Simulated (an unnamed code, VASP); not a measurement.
# SnTeS: VASP beside the unnamed code, part 2 of 2

Aim: how closely do two programs agree when they are given the same cell, functional and k mesh? The cell is taken from a series of runs on this material, whose earlier steps may have relaxed, scaled, displaced or heated it; both programs get it as it stands.

VASP 6.6.1 and the unnamed code.

So far: Set-up; VASP: zone-centre phonons, PBE.

## (3) the unnamed code: zone-centre phonons, PBE

Level of this step: the unnamed code beside VASP: Kohn-Sham DFT, plane waves, PBE (unnamed code).

The unnamed code runs on its default PAW (the set named soft_2) files.

The same cell, functional, mesh and smearing now go to the unnamed code, which takes its cutoff from its data sets.

File input.yaml:

```yaml
crystal:
  lattice:
    - [3.895944407, 0.0, 0.0]
    - [-1.9479722035, 3.3739868282, 0.0]
    - [0.0, 0.0, 30.0]
  atoms:
    - { symbol: Sn, position: [0.0, 0.0, 0.3374499335] }
    - { symbol: S, position: [0.3333333333, 0.6666666667, 0.3848248903] }
    - { symbol: Te, position: [0.6666666667, 0.3333333333, 0.2743918429] }
  periodic: [true, true, false]
kpoints:
  mp_grid: { grid: [12, 12, 1] }
hamiltonian:
  xc: pbe
scf:
  occupations: { method: methfessel_paxton, width: 0.15 }
output:
  eigenvalues: true
phonons:
  method: dfpt
```

Run with:

```bash
dft run input.yaml --threads 8 --pin off --max-ram 14336MiB --backend cpu --events-out ev --progress --plain --runs-dir out
```

Numbers of over 12 decimals in the logs are rounded to 6 here.

Log:

```text
Engine: dft, aarch64-unknown-linux-gnu
Pseudopotentials: kind: paw
Pseudopotential: Sn, paw, valence charge 14, recommended cutoff 420 eV (normal), Sn.paw
Pseudopotential: S, paw, valence charge 6, recommended cutoff 420 eV (normal), S.paw
Pseudopotential: Te, paw, valence charge 16, recommended cutoff 420 eV (normal), Te.paw
Functional definition: PBE
  parameter kappa = 0.804
  parameter beta = 0.066725
  exchange = pbe_x(kappa = kappa, mu = beta*pi^2/3)
  correlation = pbe_c(beta = beta)
Crystal: 3 atoms, lattice volume = 394.346 Å³
Basis set: ecut = 420 eV, 7805 PW (Γ), exchange–correlation on 54×54×432 points (8 copies of the dense FFT grid, shifted against one another)
Bands: 22, of which v1, the nominal top of the filled ones, is band 18 counted from 1 (17 counted from 0)
Symmetry: 6 space group operations
k-points: 43 of 144 (irreducible under 2 space group operations, time reversal used)
Non-local potential: Sn, projectors of the file, l = 0: 2, l = 1: 2, l = 2: 2, l = 3: 2
Non-local potential: S, projectors of the file, l = 0: 2, l = 1: 2, l = 2: 2
Non-local potential: Te, projectors of the file, l = 0: 2, l = 1: 2, l = 2: 2, l = 3: 2
PAW form: soft (Blöchl's): semilocal exchange-correlation on the pseudo side does not see the compensation charge
PAW one-centre angular grid: Sn, 590 points (default); XC on 64 Gauss nodes
PAW one-centre angular grid: S, 110 points (default); XC on 64 Gauss nodes
PAW one-centre angular grid: Te, 590 points (default); XC on 64 Gauss nodes
Initial density: superposition of atomic densities (neutral atoms: chi_scale 0, normalization atom), corrected by the library's trained network
Initial wavefunctions: pseudopotential atomic-orbital guess
Functional: x = pbe(κ = 0.804, μ = 0.219515), c = pbe(β = 0.066725)
SCF iter   1: F=—  HF=-13906.691793 eV  |F-HF|=—  |Δ(HF+E_count)|=         —  Δρ=2.44e-3  dr2=3.06e-1  ethr=1.77e-3  ⟨swp⟩=14.9  Hψ=7709  notcnv=0
preconditioner: auto → LDOS  [metal: Δε(μ)=0.074 eV  Ē_g=8.574 eV  σ=0.150 eV  W_gap=0.40  n_scr=16 (ndim 8)  ℏωp=7.5 eV  f_vac=0.757  D(μ)=1.00/eV (n_scr^D=6)  β→1.0]
SCF iter   2: F=—  HF=-13906.681136 eV  |F-HF|=—  |Δ(HF+E_count)|=   1.07e-2  S|Δr|=    0.00e0  Δρ=1.81e-3  dr2=1.46e-1  ethr=8.51e-4  ⟨swp⟩=3.2  Hψ=1533  notcnv=0
SCF iter   3: F=—  HF=-13906.668686 eV  |F-HF|=—  |Δ(HF+E_count)|=   1.25e-2  S|Δr|=    0.00e0  Δρ=2.93e-4  dr2=1.09e-3  ethr=4.05e-4  ⟨swp⟩=2.0  Hψ=1183  notcnv=0
SCF iter   4: F=—  HF=-13906.668467 eV  |F-HF|=—  |Δ(HF+E_count)|=   2.19e-4  S|Δr|=    0.00e0  Δρ=1.18e-4  dr2=8.86e-5  ethr=3.03e-6  ⟨swp⟩=4.3  Hψ=2159  notcnv=0
SCF iter   5: F=—  HF=-13906.668461 eV  |F-HF|=—  |Δ(HF+E_count)|=   5.64e-6  S|Δr|=    0.00e0  Δρ=4.05e-5  dr2=1.26e-5  ethr=2.46e-7  ⟨swp⟩=3.2  Hψ=2147  notcnv=0
SCF iter   6: F=—  HF=-13906.668464 eV  |F-HF|=—  |Δ(HF+E_count)|=   2.45e-6  S|Δr|=    0.00e0  Δρ=1.30e-5  dr2=9.97e-7  ethr=3.50e-8  ⟨swp⟩=3.1  Hψ=1732  notcnv=0
SCF iter   7: F=—  HF=-13906.668510 eV  |F-HF|=—  |Δ(HF+E_count)|=   4.59e-5  S|Δr|=    0.00e0  Δρ=3.67e-6  dr2=5.83e-8  ethr=2.77e-9  ⟨swp⟩=2.7  Hψ=1879  notcnv=0
SCF iter   8: F=—  HF=-13906.668510 eV  |F-HF|=—  |Δ(HF+E_count)|=   5.49e-8  S|Δr|=    0.00e0  Δρ=8.80e-7  dr2=2.56e-9  ethr=1.62e-10  ⟨swp⟩=3.2  Hψ=1987  notcnv=0
SCF iter   9: F=—  HF=-13906.668510 eV  |F-HF|=—  |Δ(HF+E_count)|=   7.32e-9  S|Δr|=    0.00e0  Δρ=3.21e-7  dr2=4.05e-10  ethr=7.11e-12  ⟨swp⟩=3.0  Hψ=2011  notcnv=0
SCF iter  10: F=—  HF=-13906.668510 eV  |F-HF|=—  |Δ(HF+E_count)|=   2.34e-9  S|Δr|=    0.00e0  Δρ=6.99e-8  dr2=2.15e-11  ethr=1.13e-12  ⟨swp⟩=3.0  Hψ=1998  notcnv=0
SCF iter  11: F=-13906.668510 eV  HF=-13906.668510 eV  |F-HF|=8.91e-11  |Δ(HF+E_count)|=   1.20e-9  S|Δr|=    0.00e0  Δρ=1.74e-8  dr2=8.01e-13  ethr=1.00e-12  ⟨swp⟩=13.7  Hψ=6771  notcnv=0
SCF 1 converged in 11 iterations: F = -13906.668510 eV  dr2 = 8.01e-13
  greatest PAW one-centre occupation: 0.998 electrons in one spin orbital (limit 2), on the Te atom at site 2 (counted from 0), in its partial waves of l = 2
DFPT response loops at Γ: preconditioner auto → none (partly filled bands, converged f_vac=0.758); β = 0.50; Broyden in place of MSR1
SCF converged after 11 iterations
Stability not checked: this state was not tested for a lower state beside it, because cold or Methfessel-Paxton smearing, or corrected tetrahedra, fill the levels in a way that the test cannot read (fill_not_monotonic; see scf.lower_state_search)
Free energy (F): -13906.668510 eV
Harris-Foulkes:  -13906.668510 eV  (|F-HF|=8.91e-11)
Internal energy: -13906.669195 eV  (E = F + TS)
E sigma→0 (E₀):  -13906.668681 eV
Entropy (-TS):   0.000685 eV (0.228 meV/atom)
Fermi energy:    -5.216583 eV
--- Per-component energies (eV) ---
  E_band       = -855.512597
  E_kinetic    = 472.209400
  E_local      = -55331.087030  (includes V_loc(G=0)·N_el)
  E_nonlocal   = -312.749405
  E_hartree    = 27673.526419
  E_xc         = -601.564640
  E_vxc        = -284.724744  (∫ρ·V_xc dr)
  E_paw        = -9402.819095  (= ΣΔE_a)
  E_vpaw       = -746.213468  (= ΣTr[D̂ρ^β])
  E_aug_tail   = -0.000198  (compensation charges beyond the density's cutoff)
  E_ewald      = 23595.815353
  E_smearing   = 0.000685  (= −TS)
  E_closure    = 0.000000  (closes the sum)
  Σ components = -13906.668510   (vs F -13906.668510, Δ=0.00e0)
--- Band table (eV; the first three rows and the last of 43) ---
  k-point 0: bands = [... 14 lower, -7.0882, -7.0882, -5.0029, -5.0029, -4.7644, -2.2945, -1.5767, -1.5767]
  k-point 1: bands = [... 14 lower, -7.1871, -7.1018, -5.6243, -5.0850, -4.4059, -2.0496 (-2.0495°), -1.5854, -1.4244]
  k-point 2: bands = [... 14 lower, -7.4367, -7.0571, -6.6056, -5.2857, -4.0990, -2.2279, -1.0778, -1.0016]
  k-point 42: bands = [... 14 lower, -9.1382, -8.2509, -7.1435, -6.4271, -4.3865, -1.5215, -0.8234, -0.3770]
  ° read free of the cell's end (the report's vacuum.weakly_bound_levels)
--- Phonons (Γ-DFPT): 6 representative perturbations + reference, on 43 of 144 k-points (Σ response iterations 27) ---
  k mesh reduced under 2 symmetry operations, with k and −k counted as one. Each operation leaves every solved perturbation unchanged. A smaller set is not used because it would not reduce the number of displacements times k-points to solve
  ASR residual: 2.771e-5 → 0.000e0 eV/Å²; symmetrization residual: 1.890e-5 eV/Å²
  ASR residual per site (eV/Å²): 2.77e-5 4.26e-6 3.52e-6
  Γ frequencies (cm⁻¹): 0.00 0.00 0.00 85.44 85.44 139.09 158.55 158.55 284.77
  non-analytic LO–TO correction: not included (Born effective charges unavailable; polar crystals: no LO–TO splitting at Γ)
```

It took 47 s on 8 threads of Arm Neoverse V2, shared host.

## (4) Comparison

Known differences besides the potentials themselves: the unnamed code cuts the interaction across the vacuum, VASP repeats the sheet with a dipole correction (LDIPOL); the data sets hold 36 valence electrons in the unnamed code (on its default PAW (the set named soft_2) files) and 26 in VASP; the cutoff is 420 eV in the unnamed code and 500 eV in VASP. Total energies have different zeros and are not compared.

Compared:

```tsv
quantity	unnamed code	VASP	difference
frequency 1 of the sorted lists (cm⁻¹)	0.0	-48.8	+48.8
```

That frequency is where the two lists differ most. Here are all the zone-centre modes by rising frequency (cm⁻¹; imaginary ones negative). Three are rigid translations and should lie at zero:

```tsv
program	modes
unnamed code	0.0, 0.0, 0.0, 85.4, 85.4, 139.1, 158.6, 158.6, 284.8
VASP	-48.8, -0.5, -0.5, 85.9, 85.9, 129.1, 157.5, 157.5, 295.5
```

Not compared: the zone-centre modes one by one (VASP has an acoustic mode far from zero). Where the cell holds vacuum, a pressure given here is an average over it and none of the material.

## (5) What came out

* difference in frequency 1 of the sorted lists (zone-centre phonons, PBE): 49 cm⁻¹

What this shows: The difference in frequency 1 of the sorted lists is 49 cm⁻¹ (zone-centre phonons, PBE). The data sets hold unlike numbers of valence electrons (36 in the unnamed code and 26 in VASP), so part of the differences may come from the potentials. What causes the difference of the zone-centre phonons, PBE pair stays open here. Such differences can come from data sets, numerical settings and the points named under the comparisons, not from the functional's error against experiment.

## Going back: the dipole correction in a response run

The run discussed here is from an earlier part, so its input isn't shown above.

The input of VASP's phonon run of SnTeS at PBE combines linear response (IBRION = 8) with the dipole correction (LDIPOL). VASP doesn't warn of that, but in this version the combination can spoil the modes that move atoms along the normal. The modes show it: a free slab can be moved in any direction at no cost, so three of them must be zero, yet only two lie within 10 cm⁻¹ of zero.

The rerun leaves the dipole correction out. Changes to INCAR:

```diff
-LDIPOL = .TRUE.
-IDIPOL = 3
-DIPOL = 0.5 0.5 0.332
-LVHAR = .TRUE.
```

VASP rounds the bands to 24 for these ranks. Before and after:

| run | LDIPOL |
| --- | --- |
| first run | on |
| rerun | off |
| finite displacements | on |

The modes in cm⁻¹, with imaginary ones negative and each column sorted, so that a row need not be the same vibration throughout:

| no. | first run | rerun | finite displacements | unnamed code, unchanged |
| --- | --- | --- | --- | --- |
| 1 | -48.8 | -0.5 | -0.3 | 0.0 |
| 2 | -0.5 | -0.5 | -0.3 | 0.0 |
| 3 | -0.5 | -0.1 | -0.1 | 0.0 |
| 4 | 85.9 | 85.9 | 85.8 | 85.4 |
| 5 | 85.9 | 85.9 | 85.8 | 85.4 |
| 6 | 129.1 | 139.5 | 139.6 | 139.1 |
| 7 | 157.5 | 157.4 | 157.5 | 158.6 |
| 8 | 157.5 | 157.4 | 157.5 | 158.6 |
| 9 | 295.5 | 285.1 | 285.4 | 284.8 |

Finite displacements (IBRION = 6) are an independent check, and do work with the dipole correction. Row by row, the rerun and that check differ by at most 0.3 cm⁻¹. The first run was on 2 MPI ranks of AMD EPYC 7R43 (Zen 3), shared host. The new runs used another build of VASP 6.6.1, on 16 MPI ranks of AMD EPYC (Zen 4) in a virtual machine, shared host.

Row by row, the first run and the rerun differ most at no. 1 (-48.8 against -0.5 cm⁻¹), no. 6 (129.1 against 139.5 cm⁻¹) and no. 9 (295.5 against 285.1 cm⁻¹). Row by row, the rerun and the unnamed code differ by at most 1.2 cm⁻¹. The new values replace the first ones. The other numbers above are still those of the first settings.

[Lines on the potential files, build, host, timing and source positions are cut from VASP's logs without a mark.]

[Logs are printed without paths, hosts, clocks, repeated set-up lines and the standing remarks that a program may print on its own settings, such as how far it seeks lower states.]

[Hosts, paths, dates, database ids (printed as entryN), source tags and the programs' standing remarks are cut or masked in the printed files.]

[VASP runs that did not converge can be left out without a line of their own.]
